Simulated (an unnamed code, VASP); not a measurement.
B5C in VASP and in the unnamed code

The input INCAR:

```
SYSTEM = B5C
  ALGO = Normal
  EDIFF = 1E-6
  EDIFFG = -0.04
  ENCUT = 600
  GGA = PE
  IBRION = 2
  ISIF = 3
  ISMEAR = 0
  LASPH = .TRUE.
  LCHARG = .FALSE.
  LREAL = .FALSE.
  LWAVE = .FALSE.
  NELM = 80
  NSW = 90
  PREC = Accurate
  SIGMA = 0.1
```

Contents of KPOINTS:

```
k-points
0
G
  6 6 6
  0 0 0
```

File POSCAR:

```
B5C
1.0
    4.2071857900      0.0000000000      0.0000000000
   -2.1035928900      3.6435297700      0.0000000000
    0.0000000000      0.0000000000      3.5201252800
B C
5 1
Direct
    0.3333333300      0.6666666700      0.0000000000
    0.6666666700      0.3333333300      0.0000000000
    0.5000000000      0.0000000000      0.5000000000
    0.5000000000      0.5000000000      0.5000000000
    0.0000000000      0.5000000000      0.5000000000
    0.0000000000      0.0000000000      0.0000000000
```

Input for the unnamed code:

```yaml
crystal:
  lattice:
    - [4.20718579, 0.0, 0.0]
    - [-2.10359289, 3.64352977, 0.0]
    - [0.0, 0.0, 3.52012528]
  atoms:
    - { symbol: B, position: [0.33333333, 0.66666667, 0.0] }
    - { symbol: B, position: [0.66666667, 0.33333333, 0.0] }
    - { symbol: B, position: [0.5, 0.0, 0.5] }
    - { symbol: B, position: [0.5, 0.5, 0.5] }
    - { symbol: B, position: [0.0, 0.5, 0.5] }
    - { symbol: C, position: [0.0, 0.0, 0.0] }
basis:
  ecutwfc: 420
kpoints:
  mp_grid: { grid: [6, 6, 6] }
hamiltonian:
  xc: pbe
scf:
  occupations: { method: gaussian, width: 0.1 }
  lower_state_search: "off"
output:
  forces: true
  stress: true
  eigenvalues: true
relax:
  adjacent_minimum: "off"
  f_tol: 0.04
  max_steps: 70
  cell: { stress_tol: 0.4 }
```

Change from the starting cell: species swapped into the SmFe5 type (P6/mmm, No. 191).

Alike in both runs: task relaxation of cell and atoms; functional PBE; k mesh 6 × 6 × 6; occupations gaussian, width 0.1 eV; no spin polarisation.

|  | VASP | unnamed code |
| --- | --- | --- |
| version | VASP 6.6.1 | unnamed code |
| potentials or method | VASP PAW PBE potentials, release 64 (B, C), cutoff 600 eV | scalar-relativistic, plane waves, PAW |
| valence electrons in the cell | 19 | 19 |

VASP gave:

- gap on the k mesh at the Fermi level, each at its own relaxed structure (eV): none
- relaxed volume (Å³/atom): 6.92
- relaxed length of the cell vector where the two differ most in proportion (Å): 4.097

Estimate the unnamed code's values.

gap on the k mesh at the Fermi level, each at its own relaxed structure (eV): none; relaxed volume (Å³/atom): 6.94; relaxed length of the cell vector where the two differ most in proportion (Å): 4.102.

A gap of «none» marks a metal or a gap that the smearing closes.

Noted on VASP's run: the volume moved by over 15 %; too few bands were computed for a metal, which may touch its energy and stress.

Cost of the runs:

|  | VASP | unnamed code |
| --- | --- | --- |
| wall time | not given | 28 s |
| run on | 1 core | 1 thread |
| processor | Intel Xeon 8259CL | Intel Xeon at 2.5 GHz (Skylake/Cascade Lake) |
| launch command | `mpirun -np 1 vasp_std > vasp.out` | `dft run input.yaml --threads 1 --pin off --max-ram 2560MiB --backend cpu --events-out ev --progress --plain --runs-dir out` |

Each time is that of a single run on a shared host, so it is rough. The unnamed code's time covers its whole relaxation, of 9 steps. The unnamed code was a development build.

Follow-up:

There is a warning in the output of the VASP run above:

```
Your highest band is occupied at some k-points! Unless you are
performing a calculation for an insulator or semiconductor, without
unoccupied bands, you have included TOO FEW BANDS!! Please increase
the parameter NBANDS in file INCAR to ensure that the highest band
is unoccupied at all k-points. It is always recommended to include
a few unoccupied bands to accelerate the convergence of
molecular-dynamics runs (even for insulators or semiconductors),
since the presence of unoccupied bands improves wavefunction
prediction and helps to suppress 'band-crossings'.
```

With 13 bands the highest one wasn't always empty. A run without an empty band can't tell whether further states should be occupied, and if they should, its results are off.

The run was repeated with this line in the INCAR, and nothing else changed:

```
NBANDS = 19
```

The warning no longer appears.

|  | first run | second run |
| --- | --- | --- |
| energy per atom, σ → 0 (eV) | -5.2230 | -5.2254 |
| relaxed volume per atom (Å³) | 6.92 | 6.93 |
| relaxed length of the first cell vector (Å) | 4.097 | 4.099 |

With the change the energy per atom falls by 0.0024 eV. As far as this setting goes, the second run's values are the better ones. But the second run ends far from its input cell, whose plane waves it kept, so it should be relaxed again from there. The other settings and the input cell are as before, and weren't tested.

Both runs used VASP 6.6.1, the later one in a build with local bug fixes that don't change this comparison.
